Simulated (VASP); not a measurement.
A run of VASP 6.6.1 is set up as follows.

INCAR

```
SYSTEM = NaPS
ALGO     = Normal         ! electronic algorithm
EDIFF    = 1E-7           ! SCF threshold, eV
EDIFFG   = -0.04          ! ionic threshold
ENCUT    = 600            ! plane-wave cutoff, eV
GGA      = PE             ! functional
IBRION   = 2              ! ionic algorithm
ISIF     = 3              ! what is computed and relaxed
ISMEAR   = 0              ! smearing method
LASPH    = .True.         ! aspherical terms in the spheres
LCHARG   = .False.        ! write CHGCAR
LREAL    = .False.        ! projectors in reciprocal space
LWAVE    = .False.        ! write WAVECAR
NELM     = 100            ! most SCF steps
NSW      = 90             ! ionic steps
PREC     = Accurate       ! precision mode
SIGMA    = 0.1            ! smearing width, eV
```

The input KPOINTS:

```
k-points
0
Gamma
  4 4 4
  0 0 0
```

The input POSCAR:

```
NaPS
1.0
    4.7471111200      0.0000000000      0.0000000000
    0.0000000000      4.7471111200      0.0000000000
    0.0000000000      0.0000000000      6.7134289300
Na P S
2 2 2
Direct
    0.0000000000      0.5000000000      0.0000000000
    0.5000000000      0.0000000000      0.5000000000
    0.0000000000      0.0000000000      0.7500000000
    0.0000000000      0.0000000000      0.2500000000
    0.5000000000      0.5000000000      0.2500000000
    0.5000000000      0.5000000000      0.7500000000
```

Potentials or basis: VASP PAW PBE potentials, release 64 (Na_pv, P, S).

Run with:

```console
$ cat potpaw_PBE.64/Na_pv/POTCAR potpaw_PBE.64/P/POTCAR potpaw_PBE.64/S/POTCAR > POTCAR
$ mpirun -np 1 vasp_std > vasp.out
```

Q: Predict the band gap on the k mesh.

A: Zero (band 18 reaches 5.29 eV, above the bottom of band 19 at 3.79 eV).

Q: Predict the relaxed volume.

A: 20.03 Å³/atom.

Stress tensor (GPa, compression positive):
```
 0.25  0.00  0.00
 0.00  0.25  0.00
 0.00  0.00 -0.26
```

Caveat: the volume moved by over 15 % at a fixed basis, so the end points are rough.

Run time: the PBE cell relaxation behind this (6 atoms in its input) took 7.2 min of wall time on one MPI rank of AMD EPYC 9R45 (Zen 5). The host was shared, so the time is rough.

A second look at the settings:

There is a warning in the output of the VASP run above:

```
Your highest band is occupied at some k-points! Unless you are
performing a calculation for an insulator or semiconductor, without
unoccupied bands, you have included TOO FEW BANDS!! Please increase
the parameter NBANDS in file INCAR to ensure that the highest band
is unoccupied at all k-points. It is always recommended to include
a few unoccupied bands to accelerate the convergence of
molecular-dynamics runs (even for insulators or semiconductors),
since the presence of unoccupied bands improves wavefunction
prediction and helps to suppress 'band-crossings'.
```

With 22 bands the highest one wasn't always empty. A run without an empty band can't tell whether further states should be occupied, and if they should, its results are off.

The run was repeated with this line in the INCAR, and nothing else changed:

```
NBANDS = 31
```

The warning no longer appears.

|  | first run | second run |
| --- | --- | --- |
| relaxed volume per atom (Å³) | 20.03 | 20.03 |

Here the values hardly move, which could only be known by checking.

Both runs used VASP 6.6.1, the later one in a build with local bug fixes. The second took 16 min on one core of an Intel Xeon 6975P-C, on a shared host.
